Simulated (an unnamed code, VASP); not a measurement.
# InTe in two plane-wave programs, part 2 of 3

Wanted: the spread between two codes on one cell, functional and k mesh. The cell is taken from a series of runs on this material, whose earlier steps may have relaxed, scaled, displaced or heated it; both programs get it as it stands.

VASP 6.6.1 and the unnamed code.

So far: The starting structure; the unnamed code: zone-centre phonons, PBE.

### 3. VASP: zone-centre phonons, PBE

Level of this step: PBE; plane waves and PAW (In_d, Te) (VASP).

The same cell, functional and mesh now go to VASP, with its own data sets.

Lines of VASP's logs that name or quote its potential files are left out.

Input file INCAR:

```
SYSTEM = InTe
PREC = Accurate
ENCUT = 500
EDIFF = 1E-08
NELM = 120
ISMEAR = 0
SIGMA = 0.01
LREAL = .FALSE.
ALGO = Normal
GGA = PE
NBANDS = 25
LORBIT = 11
LWAVE = .FALSE.
LCHARG = .FALSE.
ISIF = 2
LDIPOL = .TRUE.
IDIPOL = 3
DIPOL = 0.5 0.5 0.319
LVHAR = .TRUE.
IBRION = 8
LASPH = .TRUE.
GGA_COMPAT = .FALSE.
EFERMI = MIDGAP
NELMDL = -8
KPAR = 2
```

Input file POSCAR:

```
InTe
1.0
    4.5585689157      0.0000000000      0.0000000000
   -2.2792844578      3.9478364859      0.0000000000
    0.0000000000      0.0000000000     34.5000080000
In Te
2 2
Direct
    0.3333333333      0.6666666667      0.3599461556
    0.3333333333      0.6666666667      0.2777348559
    0.6666666667      0.3333333333      0.3972754056
    0.6666666667      0.3333333333      0.2404056059
```

Input file KPOINTS:

```
Automatic mesh
0
Gamma
9 9 1
0 0 0
```

The projector-augmented-wave data sets are In_d and Te (PBE family, release 64).

Command:

```bash
$ mpirun -np 2 vasp_std
```

The log of the run:

```text
[banner, memory and clock lines left out]
running    2 mpi-ranks, on    1 nodes
 distrk:  each k-point on    1 cores,    2 groups
 distr:  one band on    1 cores,    1 groups

 POSCAR found type information on POSCAR InTe
 POSCAR found :  2 types and       4 ions
 LDA part: xc-table for (Slater+PW92), standard interpolation
 POSCAR, INCAR and KPOINTS ok, starting setup
 FFT: planning ... GRIDC
 FFT: planning ... GRID_SOFT
 FFT: planning ... GRID
 WAVECAR not read
 entering main loop
       N       E                     dE             d eps       ncg     rms          rms(c)
DAV:   1     0.272734555248E+03    0.27273E+03   -0.13637E+04   680   0.107E+03
DAV:   2     0.136047660680E+02   -0.25913E+03   -0.25583E+03   700   0.271E+02
DAV:   3    -0.119274673871E+02   -0.25532E+02   -0.25421E+02   791   0.108E+02
DAV:   4    -0.128772628967E+02   -0.94980E+00   -0.94901E+00   787   0.252E+01
DAV:   5    -0.128984936517E+02   -0.21231E-01   -0.21230E-01   893   0.364E+00
DAV:   6    -0.128994557260E+02   -0.96207E-03   -0.96207E-03   902   0.658E-01
DAV:   7    -0.128994807772E+02   -0.25051E-04   -0.25051E-04   951   0.935E-02
DAV:   8    -0.128994819753E+02   -0.11981E-05   -0.11976E-05   909   0.177E-02    0.632E+00
DAV:   9    -0.126958855586E+02    0.20360E+00   -0.43818E-01   792   0.750E+00    0.416E+00
DAV:  10    -0.126896647245E+02    0.62208E-02   -0.31544E-01   805   0.364E+00    0.816E-01
DAV:  11    -0.126839404674E+02    0.57243E-02   -0.30561E-02   755   0.177E+00    0.669E-01
DAV:  12    -0.126846366665E+02   -0.69620E-03   -0.43825E-03   741   0.345E-01    0.211E-01
DAV:  13    -0.126850867476E+02   -0.45008E-03   -0.41621E-04   774   0.121E-01    0.576E-02
DAV:  14    -0.126852974195E+02   -0.21067E-03   -0.15762E-04   620   0.579E-02    0.214E-02
[...]
DAV:  23    -0.126855331157E+02   -0.11943E-05   -0.59614E-09   534   0.318E-04    0.499E-04
DAV:  24    -0.126855338001E+02   -0.68436E-06    0.38763E-10   495   0.199E-04    0.118E-04
DAV:  25    -0.126855342977E+02   -0.49765E-06   -0.80387E-09   492   0.284E-04    0.933E-05
DAV:  26    -0.126855344279E+02   -0.13015E-06    0.47766E-09   482   0.114E-04    0.621E-05
DAV:  27    -0.126855346276E+02   -0.19973E-06    0.29545E-09   442   0.131E-04    0.708E-05
DAV:  28    -0.126855346635E+02   -0.35860E-07    0.50996E-09   506   0.875E-05    0.309E-05
DAV:  29    -0.126855346955E+02   -0.32083E-07    0.49565E-09   441   0.486E-05    0.370E-05
DAV:  30    -0.126855347027E+02   -0.71700E-08    0.52643E-09   460   0.286E-05
   1 F= -.12685535E+02 E0= -.12685535E+02  d E =0.000000E+00
 Linear response reoptimize wavefunctions to high precision
DAV:   1    -0.126855347069E+02   -0.41446E-08    0.52658E-09   411   0.226E-05
DAV:   2    -0.126855347069E+02   -0.27285E-10    0.52668E-09   347   0.121E-05
DAV:   3    -0.126855347069E+02    0.36380E-11    0.52934E-09   318   0.779E-06
 Linear response DOF=           4
 Linear response progress:
  Degree of freedom:   1/  4
       N       E                     dE             d eps       ncg     rms          rms(c)
RMM:   1    -0.233088377895E+00   -0.23309E+00   -0.14506E-01  2971   0.403E+00
RMM:   2    -0.235380429035E+00   -0.22921E-02   -0.14244E-02  3379   0.851E-01    0.932E-02
RMM:   3    -0.235370096655E+00    0.10332E-04   -0.16918E-03  3736   0.275E-01    0.425E-02
RMM:   4    -0.235213920761E+00    0.15618E-03   -0.15332E-04  3828   0.937E-02    0.265E-02
RMM:   5    -0.235167633163E+00    0.46288E-04   -0.27127E-05  3727   0.349E-02    0.613E-03
RMM:   6    -0.235149953926E+00    0.17679E-04   -0.12874E-06  3928   0.140E-02    0.167E-03
RMM:   7    -0.235149440046E+00    0.51388E-06    0.27630E-07  3986   0.507E-03    0.616E-04
RMM:   8    -0.235148394085E+00    0.10460E-05    0.54049E-07  4071   0.230E-03    0.276E-04
RMM:   9    -0.235148131909E+00    0.26218E-06    0.19256E-07  4355   0.999E-04    0.158E-04
RMM:  10    -0.235148253005E+00   -0.12110E-06    0.70565E-08  4199   0.496E-04    0.515E-05
RMM:  11    -0.235148462202E+00   -0.20920E-06    0.14172E-07  4151   0.266E-04    0.592E-05
RMM:  12    -0.235148444825E+00    0.17377E-07    0.71903E-08  4427   0.147E-04    0.969E-05
RMM:  13    -0.235148541723E+00   -0.96898E-07    0.32556E-08  4048   0.882E-05    0.916E-05
RMM:  14    -0.235148534662E+00    0.70616E-08    0.55742E-08  4060   0.506E-05    0.676E-05
 first order change of Fermi-energy   0.23938E-05
 force on displaced ion       1 direction 1 :  -3.401  -0.000   0.000
 Linear response progress:
  Degree of freedom:   2/  4
       N       E                     dE             d eps       ncg     rms          rms(c)
RMM:   1    -0.327038862643E+00   -0.32704E+00    0.26072E-01   888   0.956E+00
RMM:   2    -0.242755726491E+00    0.84283E-01   -0.65391E-03   976   0.505E+00    0.595E-01
RMM:   3    -0.246467761748E+00   -0.37120E-02   -0.68161E-02  1109   0.179E+00    0.220E-01
RMM:   4    -0.244337236242E+00    0.21305E-02   -0.40484E-03  1080   0.482E-01    0.148E-01
RMM:   5    -0.244313273348E+00    0.23963E-04   -0.54554E-04  1102   0.152E-01    0.135E-01
RMM:   6    -0.244204279356E+00    0.10899E-03   -0.18460E-04  1099   0.689E-02    0.726E-02
RMM:   7    -0.244127780013E+00    0.76499E-04   -0.16996E-04  1040   0.630E-02    0.166E-02
RMM:   8    -0.244115208586E+00    0.12571E-04   -0.30986E-05  1149   0.246E-02    0.118E-02
RMM:   9    -0.244101440011E+00    0.13769E-04   -0.71898E-06  1048   0.117E-02    0.149E-02
RMM:  10    -0.244111467468E+00   -0.10027E-04   -0.27319E-06  1019   0.652E-03    0.702E-03
RMM:  11    -0.244122442671E+00   -0.10975E-04   -0.91061E-07  1099   0.450E-03    0.180E-03
RMM:  12    -0.244124528060E+00   -0.20854E-05   -0.11362E-06  1007   0.259E-03    0.122E-03
RMM:  13    -0.244131073165E+00   -0.65451E-05   -0.76905E-07  1091   0.187E-03    0.121E-03
RMM:  14    -0.244133847565E+00   -0.27744E-05   -0.48205E-07  1173   0.916E-04    0.572E-04
[...]
RMM:  19    -0.244139043760E+00    0.48663E-06   -0.43123E-08  1177   0.187E-04    0.755E-05
RMM:  20    -0.244139094551E+00   -0.50791E-07    0.18742E-08  1194   0.625E-05    0.302E-05
RMM:  21    -0.244138987347E+00    0.10720E-06    0.22587E-08  1168   0.516E-05    0.351E-05
RMM:  22    -0.244138843301E+00    0.14405E-06   -0.17024E-09  1163   0.390E-05    0.185E-05
RMM:  23    -0.244138799748E+00    0.43552E-07    0.29384E-09  1163   0.297E-05    0.855E-06
RMM:  24    -0.244138774760E+00    0.24988E-07    0.67374E-09  1164   0.154E-05    0.310E-06
RMM:  25    -0.244138764172E+00    0.10588E-07    0.20944E-09  1067   0.735E-06    0.222E-06
RMM:  26    -0.244138762435E+00    0.17369E-08    0.86533E-10   932   0.440E-06    0.210E-06
 first order change of Fermi-energy   0.27491E+00
 force on displaced ion       1 direction 3 :   0.000   0.000  -4.910
 Linear response progress:
  Degree of freedom:   3/  4
       N       E                     dE             d eps       ncg     rms          rms(c)
RMM:   1    -0.481459960415E-01   -0.48146E-01    0.61333E-02  3941   0.983E-01
RMM:   2    -0.464181775663E-01    0.17278E-02    0.54942E-04  3414   0.387E-01    0.892E-02
RMM:   3    -0.469836487209E-01   -0.56547E-03   -0.11125E-03  3872   0.140E-01    0.426E-02
RMM:   4    -0.470873439936E-01   -0.10370E-03   -0.10003E-04  3842   0.548E-02    0.279E-02
RMM:   5    -0.471484305673E-01   -0.61087E-04   -0.13182E-05  3784   0.221E-02    0.671E-03
RMM:   6    -0.471502515860E-01   -0.18210E-05   -0.23410E-06  3845   0.744E-03    0.322E-03
RMM:   7    -0.471463461847E-01    0.39054E-05   -0.50485E-07  3613   0.324E-03    0.639E-04
RMM:   8    -0.471485090355E-01   -0.21629E-05    0.32816E-08  3925   0.114E-03    0.509E-04
RMM:   9    -0.471488616900E-01   -0.35265E-06    0.25473E-07  4215   0.427E-04    0.500E-04
RMM:  10    -0.471489116128E-01   -0.49923E-07    0.21698E-07  3307   0.244E-04    0.969E-05
RMM:  11    -0.471490422526E-01   -0.13064E-06   -0.22831E-08  4163   0.911E-05    0.320E-05
RMM:  12    -0.471490448265E-01   -0.25738E-08   -0.52802E-08  4185   0.334E-05    0.263E-05
 first order change of Fermi-energy  -0.62887E-05
 force on displaced ion       3 direction 1 :  -3.650  -0.001  -0.000
 Linear response progress:
  Degree of freedom:   4/  4
       N       E                     dE             d eps       ncg     rms          rms(c)
RMM:   1    -0.110627305628E+00   -0.11063E+00   -0.77181E-02  1289   0.442E+00
RMM:   2    -0.746863792939E-01    0.35941E-01   -0.12646E-01   977   0.250E+00    0.225E-01
RMM:   3    -0.646594595129E-01    0.10027E-01   -0.69315E-03   960   0.939E-01    0.935E-02
RMM:   4    -0.644851166684E-01    0.17434E-03   -0.18948E-03   924   0.229E-01    0.375E-02
RMM:   5    -0.643541680059E-01    0.13095E-03    0.11283E-04  1045   0.124E-01    0.373E-02
RMM:   6    -0.643922792664E-01   -0.38111E-04    0.73163E-05  1059   0.548E-02    0.284E-02
RMM:   7    -0.644611579560E-01   -0.68879E-04   -0.12687E-05  1014   0.362E-02    0.961E-03
RMM:   8    -0.644735154684E-01   -0.12358E-04    0.12934E-05  1058   0.135E-02    0.808E-03
RMM:   9    -0.644876967893E-01   -0.14181E-04   -0.59334E-08   985   0.845E-03    0.522E-03
RMM:  10    -0.645310652077E-01   -0.43368E-04   -0.12606E-06   932   0.727E-03    0.325E-03
RMM:  11    -0.645255523276E-01    0.55129E-05    0.18218E-06   955   0.396E-03    0.763E-04
RMM:  12    -0.645440069999E-01   -0.18455E-04   -0.10171E-06  1032   0.253E-03    0.131E-03
RMM:  13    -0.645538713774E-01   -0.98644E-05   -0.55254E-07  1006   0.112E-03    0.910E-04
RMM:  14    -0.645573185340E-01   -0.34472E-05   -0.40589E-07  1028   0.753E-04    0.483E-04
[...]
RMM:  19    -0.645603583036E-01    0.65628E-07    0.44654E-08   995   0.155E-04    0.201E-05
RMM:  20    -0.645599037301E-01    0.45457E-06   -0.27423E-08  1105   0.102E-04    0.691E-05
RMM:  21    -0.645597587162E-01    0.14501E-06    0.35323E-08  1039   0.493E-05    0.424E-05
RMM:  22    -0.645594935507E-01    0.26517E-06   -0.17164E-09  1121   0.395E-05    0.569E-06
RMM:  23    -0.645594393112E-01    0.54240E-07   -0.15330E-09  1126   0.153E-05    0.170E-05
RMM:  24    -0.645593571804E-01    0.82131E-07    0.10749E-08  1119   0.172E-05    0.113E-05
RMM:  25    -0.645593448305E-01    0.12350E-07    0.25221E-09  1004   0.612E-06    0.442E-06
RMM:  26    -0.645593407428E-01    0.40877E-08    0.10437E-09  1042   0.464E-06    0.920E-07
 first order change of Fermi-energy  -0.23310E-01
 force on displaced ion       3 direction 3 :   0.000  -0.000  -5.836
 Linear response finished
```

### Going back: the dipole correction in a response run

The input of VASP's phonon run in step 3 combines linear response (IBRION = 8) with the dipole correction (LDIPOL). VASP doesn't warn of that, but in this version the combination can spoil the modes that move atoms along the normal. The modes show it: a free slab can be moved in any direction at no cost, so three of them must be zero, yet only two lie within 10 cm⁻¹ of zero.

The rerun leaves the dipole correction out. Changes to INCAR:

```diff
-LDIPOL = .TRUE.
-IDIPOL = 3
-DIPOL = 0.5 0.5 0.319
-LVHAR = .TRUE.
```

VASP rounds the bands to 28 for these ranks. The runs of the test:

| run | LDIPOL |
| --- | --- |
| first run | on |
| rerun | off |
| finite displacements | on |

The modes in cm⁻¹, with imaginary ones negative and each column sorted, so that a row need not be the same vibration throughout:

| no. | first run | rerun | finite displacements |
| --- | --- | --- | --- |
| 1 | -88.6 | -0.5 | -0.3 |
| 2 | -0.5 | -0.5 | -0.3 |
| 3 | -0.5 | -0.2 | -0.1 |
| 4 | 28.9 | 28.9 | 29.8 |
| 5 | 28.9 | 28.9 | 29.8 |
| 6 | 75.0 | 74.9 | 74.8 |
| 7 | 121.7 | 121.7 | 121.9 |
| 8 | 121.7 | 121.7 | 121.9 |
| 9 | 126.6 | 126.6 | 126.8 |
| 10 | 126.6 | 126.6 | 126.8 |
| 11 | 130.9 | 138.0 | 138.1 |
| 12 | 182.2 | 182.4 | 182.3 |

Finite displacements (IBRION = 6) are an independent check, and do work with the dipole correction. Row by row, the rerun and that check differ by at most 1.0 cm⁻¹. Differences are taken before rounding. The first run was on 2 MPI ranks of Intel Xeon Platinum 8559C (Emerald Rapids), shared host. The new runs used another build of VASP 6.6.1, on 8 MPI ranks of AMD EPYC (Zen 3) in a virtual machine, shared host.

Row by row, the first run and the rerun differ most at no. 1 (-88.6 against -0.5 cm⁻¹) and no. 11 (130.9 against 138.0 cm⁻¹). The new values replace the first ones. The other numbers above are still those of the first settings.

(Continued in part 3 of 3.)

[Lines on the potential files, build, host, timing and source positions are cut from VASP's logs without a mark.]

[Logs are printed without paths, hosts, clocks, repeated set-up lines and the standing remarks that a program may print on its own settings, such as how far it seeks lower states.]

[Hosts, paths, dates, database ids (printed as entryN), source tags and the programs' standing remarks are cut or masked in the printed files.]

[VASP runs that did not converge can be left out without a line of their own.]
